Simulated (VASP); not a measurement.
# Eu3Ag (Pm-3m) in VASP: notebook

Eu3Ag is run at these levels: LDA; tasks: single point.

Program: VASP 6.6.1. These are calculated values, not measurements. Logs are shortened: lines on timing, memory, paths and dates and some standing lists are left out, and cuts for length are marked.

### 1 The cell of the first run

Symmetry: Pm-3m, No. 221, cubic system. The conventional cell has a = 5.171 Å, b = 5.171 Å, c = 5.171 Å, α = 90.00°, β = 90.00°, γ = 90.00°. Within 4.8 Å of Eu (site symmetry 4/mmm) lie 8 Eu at 3.66 Å and 4 Ag at 3.66 Å. Ag (site symmetry m-3m) has 12 Eu at 3.66 Å within 4.8 Å.

### 2 Single point, LDA, collinear spin, ferromagnetic start (34.57 Å³/atom)

INCAR reads:

```
SYSTEM = Eu3Ag
  PREC = Accurate
  ENCUT = 520
  EDIFF = 1E-6
  ISMEAR = -1
  SIGMA = 0.08
  LREAL = .FALSE.
  LASPH = .TRUE.
  NELM = 150
  ALGO = Normal
  ISIF = 2
  LWAVE = .FALSE.
  LCHARG = .FALSE.
  ISPIN = 2
  MAGMOM = 7 7 7 0
  LORBIT = 11
  LMAXMIX = 6
  GGA = CA
  NBANDS = 43
```

KPOINTS reads:

```
Automatic mesh
0
G
  6 6 6
  0 0 0
```

POSCAR reads:

```
Eu3Ag
1.0
    5.1709001493      0.0000000000      0.0000000000
    0.0000000000      5.1709001493      0.0000000000
    0.0000000000      0.0000000000      5.1709001493
Eu Ag
3 1
Direct
    0.0000000000      0.5000000000      0.5000000000
    0.5000000000      0.0000000000      0.5000000000
    0.5000000000      0.5000000000      0.0000000000
    0.0000000000      0.0000000000      0.0000000000
```

Potentials or basis: VASP PAW PBE potentials, release 64 (Eu, Ag).

The run is started by

```
$ cat potpaw_PBE.64/Eu/POTCAR potpaw_PBE.64/Ag/POTCAR > POTCAR
$ mpirun -np 1 vasp_std > vasp.out
```

OUTCAR:

```text
SYSTEM = Eu3Ag
   PREC = Accurate
   ENCUT = 520
   EDIFF = 1E-6
   ISMEAR = -1
   LREAL = .FALSE.
   LASPH = .TRUE.
   NELM = 150
   ISIF = 2
   ISPIN = 2
   LORBIT = 11
   GGA = CA

 ion  position               nearest neighbor table
   1  0.000  0.500  0.500-
   2  0.500  0.000  0.500-
   3  0.500  0.500  0.000-
   4  0.000  0.000  0.000-

  LATTYP: Found a simple cubic cell.
 ALAT       =     5.1709001493

  Lattice vectors:

 A1 = (   5.1709001493,   0.0000000000,   0.0000000000)
 A2 = (   0.0000000000,   5.1709001493,   0.0000000000)
 A3 = (   0.0000000000,   0.0000000000,   5.1709001493)

Analysis of symmetry for initial positions (statically):
=====================================================================
 Subroutine PRICEL returns:
 Original cell was already a primitive cell.

 Routine SETGRP: Setting up the symmetry group for a
 simple cubic supercell.

 Subroutine GETGRP returns: Found 48 space group operations
 (whereof 48 operations were pure point group operations)
 out of a pool of 48 trial point group operations.

The static configuration has the point symmetry O_h .

Analysis of symmetry for dynamics (positions and initial velocities):
=====================================================================
 Subroutine PRICEL returns:
 Original cell was already a primitive cell.

 Routine SETGRP: Setting up the symmetry group for a
 simple cubic supercell.

 Subroutine GETGRP returns: Found 48 space group operations
 (whereof 48 operations were pure point group operations)
 out of a pool of 48 trial point group operations.

The dynamic configuration has the point symmetry O_h .

Analysis of structural, dynamic, and magnetic symmetry:
=====================================================================
 Subroutine PRICEL returns:
 Original cell was already a primitive cell.

 Routine SETGRP: Setting up the symmetry group for a
 simple cubic supercell.

 Subroutine GETGRP returns: Found 48 space group operations
 (whereof 48 operations were pure point group operations)
 out of a pool of 48 trial point group operations.

The overall configuration has the point symmetry O_h .

 Subroutine INISYM returns: Found 48 space group operations
 (whereof 48 operations are pure point group operations),
 and found     1 'primitive' translations

----------------------------------------------------------------------------------------

                                     Primitive cell

  volume of cell :     138.2606

  direct lattice vectors                    reciprocal lattice vectors
     5.170900149  0.000000000  0.000000000     0.193389927  0.000000000  0.000000000
     0.000000000  5.170900149  0.000000000     0.000000000  0.193389927  0.000000000
     0.000000000  0.000000000  5.170900149     0.000000000  0.000000000  0.193389927

  length of vectors
     5.170900149  5.170900149  5.170900149     0.193389927  0.193389927  0.193389927

  position of ions in fractional coordinates (direct lattice)
     0.000000000  0.500000000  0.500000000
     0.500000000  0.000000000  0.500000000
     0.500000000  0.500000000  0.000000000
     0.000000000  0.000000000  0.000000000

  ion indices of the primitive-cell ions
   primitive index   ion index
                 1           1
                 2           2
                 3           3
                 4           4

----------------------------------------------------------------------------------------

 KPOINTS: Automatic mesh

Automatic generation of k-mesh.
 Grid dimensions read from file:
 generate k-points for:    6    6    6

 Generating k-lattice:

  Cartesian coordinates                     Fractional coordinates (reciprocal lattice)
     0.032231654  0.000000000  0.000000000     0.166666667  0.000000000  0.000000000
     0.000000000  0.032231654  0.000000000     0.000000000  0.166666667  0.000000000
     0.000000000  0.000000000  0.032231654     0.000000000  0.000000000  0.166666667

  Length of vectors
     0.032231654  0.032231654  0.032231654

  Shift w.r.t. Gamma in fractional coordinates (k-lattice)
     0.000000000  0.000000000  0.000000000

 Subroutine IBZKPT returns following result:
 ===========================================

 Found     20 irreducible k-points:

 Following reciprocal coordinates:
            Coordinates               Weight
  0.000000  0.000000  0.000000      1.000000
  0.166667  0.000000  0.000000      6.000000
  0.333333  0.000000  0.000000      6.000000
  0.500000  0.000000  0.000000      3.000000
  0.166667  0.166667  0.000000     12.000000
  0.333333  0.166667  0.000000     24.000000
[... 12 lines left out ...]
  0.500000  0.500000  0.333333      6.000000
  0.500000  0.500000  0.500000      1.000000
   k-points           NKPTS =     20   k-points in BZ     NKDIM =     20   number of bands    NBANDS=     43
   number of dos      NEDOS =    301   number of ions     NIONS =      4
   total plane-waves  NPLWV =  64000
   dimension x,y,z NGX =    40 NGY =   40 NGZ =   40
   dimension x,y,z NGXF=    80 NGYF=   80 NGZF=   80
   ions per type =               3   1
   NGX,Y,Z   is equivalent  to a cutoff of  12.86, 12.86, 12.86 a.u.
   NGXF,Y,Z  is equivalent  to a cutoff of  25.72, 25.72, 25.72 a.u.
 SYSTEM =  Eu3Ag
   PREC   = accura    normal or accurate (medium, high low for compatibility)
   ISTART =      0    job   : 0-new  1-cont  2-samecut
   ICHARG =      2    charge: 1-file 2-atom 10-const
   ISPIN  =      2    spin polarized calculation?
   LNONCOLLINEAR =      F non collinear calculations
   LSORBIT =      F    spin-orbit coupling
   LASPH  =      T    aspherical Exc in radial PAW
   ENCUT  =  520.0 eV  38.22 Ry    6.18 a.u.   9.61  9.61  9.61*2*pi/ulx,y,z
   NELM   =    150;   NELMIN=  2; NELMDL= -5     # of ELM steps
   EDIFF  = 0.1E-05   stopping-criterion for ELM
   LREAL  =      F    real-space projection
   EDIFFG = 0.1E-04   stopping-criterion for IOM
   NSW    =      0    number of steps for IOM
   IBRION =     -1    ionic relax: 0-MD 1-quasi-New 2-CG
   NFREE  =      0    steps in history (QN), initial steepest desc. (CG)
   ISIF   =      2    stress and relaxation
   ISYM   =      2    0-nonsym 1-usesym 2-fastsym
   POTIM  = 0.5000    time-step for ionic-motion
   TEBEG  =    0.0;   TEEND  =   0.0 temperature during run
   PSTRESS=    0.0 pullay stress
   NELECT =      62.0000    total number of electrons
   NUPDOWN=      -1.0000    fix difference up-down
   EMIN   =  10.00;   EMAX   =-10.00  energy-range for DOS
   EFERMI =   0.00;   METHOD = LEGACY
   ISMEAR =    -1;   SIGMA  =   0.08  broadening in eV -4-tet -1-fermi 0-gaus
   EFERMI_NEDOS =   21; number of points for ismear=-14 and -15
   IALGO  =     38    algorithm
   IMIX   =      4    mixing-type and parameters
     AMIX     =   0.40;   BMIX     =  1.00
     AMIX_MAG =   1.60;   BMIX_MAG =  1.00
  volume/ion in A,a.u.               =      34.57       233.26
  Fermi-wavevector in a.u.,A,eV,Ry     =   1.253062  2.367944 21.363385  1.570164
  Thomas-Fermi vector in A             =   2.386933
   LORBIT       =     11    0 simple, 1 ext, 2 COOP (PROOUT), +10 PAW based schemes
   GGA     = CA    functional components
   LHFCALC =     F    Hartree Fock is set to
   AEXX    =    0.0000 exact exchange contribution
   IVDW    =     0    specifies the selected vdW correction
   LEPSILON=     F    determine dielectric tensor
   LRPA    =     F    only Hartree local field effects (RPA)
 spin polarized calculation
  energy-cutoff  :      520.00
  volume of cell :      138.26
 maximum number of plane-waves:      3771
 NGX is ok and might be reduce to    40
   NGX = 19   NGY = 19   NGZ = 19

 number of electron      62.0000010 magnetization      22.1392228

 Free energy of the ion-electron system (eV)
  ---------------------------------------------------
  ext. energy  EPLUGINS =         0.00000000
  ---------------------------------------------------
  free energy    TOTEN  =       -37.91929078 eV

  energy without entropy =      -37.80089065  energy(sigma->0) =      -37.86009072

 E-fermi :   2.6572     XC(G=0):  -9.7063

 val. band max:        2.6523197287   @ k =   0.3333   0.3333   0.3333
 cond. band min:       2.6750779195   @ k =   0.3333   0.3333   0.0000
 fundamental gap:      0.0227581908
 Fermi energy:         2.6572098612

 spin component 1

 k-point     1 :       0.0000    0.0000    0.0000
  band No.  band energies     occupation
      1     -38.7412      1.00000
      2     -38.6631      1.00000
      3     -38.6631      1.00000
      4     -17.9222      1.00000
      5     -17.9222      1.00000
      6     -17.9222      1.00000
[... 35 lines left out ...]
     42       2.4854      0.89539
     43       2.5315      0.82796

 k-point     2 :       0.1667    0.0000    0.0000
  band No.  band energies     occupation
      1     -38.7366      1.00000
      2     -38.6677      1.00000
      3     -38.6631      1.00000
      4     -17.9020      1.00000
      5     -17.9020      1.00000
      6     -17.8904      1.00000
[... 35 lines left out ...]
     42       2.6353      0.56795
     43       2.6425      0.54574

 k-point     3 :       0.3333    0.0000    0.0000
  band No.  band energies     occupation
      1     -38.7247      1.00000
      2     -38.6796      1.00000
      3     -38.6630      1.00000
      4     -17.8538      1.00000
      5     -17.8538      1.00000
      6     -17.8001      1.00000
[... 734 lines left out ...]
      5     -17.8521      1.00000
      6     -17.8193      1.00000
[... 35 lines left out ...]
     42       2.2881      0.99018
     43       3.2105      0.00099

 k-point    20 :       0.5000    0.5000    0.5000
  band No.  band energies     occupation
      1     -38.6888      1.00000
      2     -38.6888      1.00000
      3     -38.6888      1.00000
      4     -18.1386      1.00000
      5     -17.8513      1.00000
      6     -17.8513      1.00000
[... 35 lines left out ...]
     42       2.3104      0.98708
     43       3.3438      0.00019
 Fermi energy:         2.6572098612

 spin component 2

 k-point     1 :       0.0000    0.0000    0.0000
  band No.  band energies     occupation
      1     -35.8949      1.00000
      2     -35.7986      1.00000
      3     -35.7986      1.00000
      4     -15.8099      1.00000
      5     -15.8099      1.00000
      6     -15.8099      1.00000
[... 35 lines left out ...]
     42       6.6793      0.00000
     43       6.7497      0.00000

 k-point     2 :       0.1667    0.0000    0.0000
  band No.  band energies     occupation
      1     -35.8892      1.00000
      2     -35.8043      1.00000
      3     -35.7985      1.00000
      4     -15.7858      1.00000
      5     -15.7858      1.00000
      6     -15.7731      1.00000
[... 35 lines left out ...]
     42       6.6790      0.00000
     43       6.7055      0.00000

 k-point     3 :       0.3333    0.0000    0.0000
  band No.  band energies     occupation
      1     -35.8746      1.00000
      2     -35.8190      1.00000
      3     -35.7984      1.00000
      4     -15.7277      1.00000
      5     -15.7277      1.00000
      6     -15.6680      1.00000
[... 735 lines left out ...]
      6     -15.7017      1.00000
[... 35 lines left out ...]
     42       6.6716      0.00000
     43       6.6716      0.00000

 k-point    20 :       0.5000    0.5000    0.5000
  band No.  band energies     occupation
      1     -35.8301      1.00000
      2     -35.8301      1.00000
      3     -35.8301      1.00000
      4     -16.0589      1.00000
      5     -15.7404      1.00000
      6     -15.7404      1.00000
[... 35 lines left out ...]
     42       6.6732      0.00000
     43       6.6733      0.00000

------------------------ aborting loop because EDIFF is reached ----------------------------------------

  FORCE on cell =-STRESS in cart. coord.  units (eV):
  Direction    XX          YY          ZZ          XY          YZ          ZX
  --------------------------------------------------------------------------------------
  -------------------------------------------------------------------------------------
  Total       -3.9946434     -3.9946434     -3.9946434      0.0000000      0.0000000      0.0000000
  in kB      -46.2903162    -46.2903162    -46.2903162      0.0000000      0.0000000      0.0000000
  external PRESSURE =     -46.2903162 kB  Pullay stress =       0.0000000 kB

 VOLUME and BASIS-vectors are now :
 -----------------------------------------------------------------------------
  energy-cutoff  :      520.00
  volume of cell :      138.26
      direct lattice vectors                 reciprocal lattice vectors
     5.170900149  0.000000000  0.000000000     0.193389927  0.000000000  0.000000000
     0.000000000  5.170900149  0.000000000     0.000000000  0.193389927  0.000000000
     0.000000000  0.000000000  5.170900149     0.000000000  0.000000000  0.193389927

 POSITION                                       TOTAL-FORCE (eV/Angst)
 -----------------------------------------------------------------------------------
      0.00000      2.58545      2.58545         0.000000      0.000000      0.000000
      2.58545      0.00000      2.58545         0.000000      0.000000      0.000000
      2.58545      2.58545      0.00000         0.000000      0.000000      0.000000
      0.00000      0.00000      0.00000         0.000000      0.000000      0.000000
 -----------------------------------------------------------------------------------
    total drift:                               -0.000000     -0.000000     -0.000000

  FREE ENERGIE OF THE ION-ELECTRON SYSTEM (eV)
  ---------------------------------------------------
  free  energy   TOTEN  =       -37.9192907830 eV

  energy  without entropy=      -37.8008906519  energy(sigma->0) =      -37.86009072

 total charge

# of ion       s       p       d       f       tot
--------------------------------------------------
    1        2.077   5.651   0.340   6.624  14.693
    2        2.077   5.651   0.340   6.624  14.693
    3        2.077   5.651   0.340   6.624  14.693
    4        0.485   0.176   9.095   0.000   9.756
--------------------------------------------------
tot          6.717  17.130  10.115  19.872  53.835

 magnetization (x)

# of ion       s       p       d       f       tot
--------------------------------------------------
    1        0.007  -0.070   0.173   6.618   6.728
    2        0.007  -0.070   0.173   6.618   6.728
    3        0.007  -0.070   0.173   6.618   6.728
    4       -0.018   0.039   0.006   0.000   0.026
--------------------------------------------------
tot          0.001  -0.171   0.524  19.855  20.209
```

It took 23 min on 1 thread of Intel Xeon Platinum 8488C (Sapphire Rapids), shared host; peak memory 0.33 GiB.

Results:

```yaml
Free_energy: -37.9193 eV
Pressure: -4.6 GPa
Net_moment: 22.14 μB per cell
Site_moments: Eu +6.73; Ag +0.03 μB
Valence_electrons_inside_the_program's_atomic_spheres: Eu 14.69; Ag 9.76
```

Caveat: the highest band isn't always empty, so the run may have too few bands; the cell stands under tension; the PAW data sets were made with another functional, which shifts forces and pressure a little; spin-orbit coupling is left out, which moves the levels of the heavy elements; semilocal functionals describe open f shells poorly, which spoils levels, moments and volumes. The state reached can hang on the start; a lower one may exist.

### 3 Single point, LDA, collinear spin, ferromagnetic start (36.56 Å³/atom)

This run uses another cell than the first one, of 36.56 Å³/atom.

INCAR reads:

```
SYSTEM = Eu3Ag
  ALGO = Normal
  EDIFF = 1E-7
  ENCUT = 520
  GGA = CA
  ISIF = 2
  ISMEAR = -1
  ISPIN = 2
  LASPH = .TRUE.
  LCHARG = .FALSE.
  LMAXMIX = 6
  LORBIT = 11
  LREAL = .FALSE.
  LWAVE = .FALSE.
  MAGMOM = 7 7 7 0
  NBANDS = 43
  NELM = 150
  PREC = Accurate
  SIGMA = 0.08
```

KPOINTS reads:

```
k-points
0
G
  6 6 6
  0 0 0
```

POSCAR reads:

```
Eu3Ag
1.0
    5.2684872519      0.0000000000      0.0000000000
    0.0000000000      5.2684872519      0.0000000000
    0.0000000000      0.0000000000      5.2684872519
Eu Ag
3 1
Direct
    0.0000000000      0.5000000000      0.5000000000
    0.5000000000      0.0000000000      0.5000000000
    0.5000000000      0.5000000000      0.0000000000
    0.0000000000      0.0000000000      0.0000000000
```

Potentials or basis: VASP PAW PBE potentials, release 64 (Eu, Ag).

The run is started by

```
$ cat potpaw_PBE.64/Eu/POTCAR potpaw_PBE.64/Ag/POTCAR > POTCAR
$ mpirun -np 1 vasp_std > vasp.out
```

It took 36 min on 1 thread of Intel Xeon Platinum 8488C (Sapphire Rapids), shared host; peak memory 0.34 GiB.

It converged, with:

```yaml
Free_energy: -37.6806 eV
Pressure: -5.1 GPa
Net_moment: 22.11 μB per cell
Site_moments: Eu +6.73; Ag +0.02 μB
Valence_electrons_inside_the_program's_atomic_spheres: Eu 14.68; Ag 9.74
```

Levels at points of the mesh, in eV from the Fermi level:
Spin up:
| k point | band 38 | band 39 | band 40 | band 41 | band 42 | band 43 |
| --- | --- | --- | --- | --- | --- | --- |
| (0.00, 0.00, 0.00) | -0.38 | -0.38 | -0.38 | -0.17 | -0.17 | -0.07 |
| (0.50, 0.00, 0.00) | -0.41 | -0.41 | -0.40 | -0.40 | 0.16 | 0.16 |
| (0.50, 0.50, 0.00) | -0.41 | -0.41 | -0.40 | -0.39 | -0.38 | 0.14 |
| (0.50, 0.50, 0.50) | -0.40 | -0.38 | -0.38 | -0.38 | -0.35 | 0.60 |
Spin down:
| k point | band 18 | band 19 | band 20 | band 21 | band 22 | band 23 |
| --- | --- | --- | --- | --- | --- | --- |
| (0.00, 0.00, 0.00) | -4.11 | -1.46 | 0.52 | 0.52 | 0.81 | 0.81 |
| (0.50, 0.00, 0.00) | -2.70 | -2.19 | -0.16 | 0.74 | 0.74 | 0.99 |
| (0.50, 0.50, 0.00) | -2.08 | -0.96 | -0.96 | 0.01 | 0.51 | 1.35 |
| (0.50, 0.50, 0.50) | -2.50 | -0.32 | -0.32 | -0.32 | 1.00 | 1.00 |

Caveat: the highest band isn't always empty, so the run may have too few bands; the cell stands under tension; the PAW data sets were made with another functional, which shifts forces and pressure a little; spin-orbit coupling is left out, which moves the levels of the heavy elements; semilocal functionals describe open f shells poorly, which spoils levels, moments and volumes. The state reached can hang on the start; a lower one may exist.

Checking the settings:

The output of the VASP runs behind these results holds a warning:

```
Your highest band is occupied at some k-points! Unless you are
performing a calculation for an insulator or semiconductor, without
unoccupied bands, you have included TOO FEW BANDS!! Please increase
the parameter NBANDS in file INCAR to ensure that the highest band
is unoccupied at all k-points. It is always recommended to include
a few unoccupied bands to accelerate the convergence of
molecular-dynamics runs (even for insulators or semiconductors),
since the presence of unoccupied bands improves wavefunction
prediction and helps to suppress 'band-crossings'.
```

With so few bands the highest one wasn't always empty. A run without an empty band can't tell whether further states should be occupied, and if they should, its results are off.

The runs in the next table were repeated with the change shown and all else as before. The warning no longer appears.

| run | change | quantity | first run | second run |
| --- | --- | --- | --- | --- |
| Eu3Ag, LDA, 6×6×6 mesh, input cell of 34.57 Å³ per atom | NBANDS 43 → 61 | size of the cell's net moment (μB) | 22.14 | 22.19 |
| Eu3Ag, LDA, 6×6×6 mesh, input cell of 36.56 Å³ per atom | NBANDS 43 → 61 | size of the cell's net moment (μB) | 22.11 | 22.15 |

As far as this setting goes, the second runs' values are the better ones. The other settings and the input cells are as before, and weren't tested. What the text above works out from the first values needs another look.

All runs used VASP 6.6.1, the later ones in a build with local bug fixes. The second runs took 5.1 min to 5.3 min each on one core of an Intel Xeon, on a shared host.
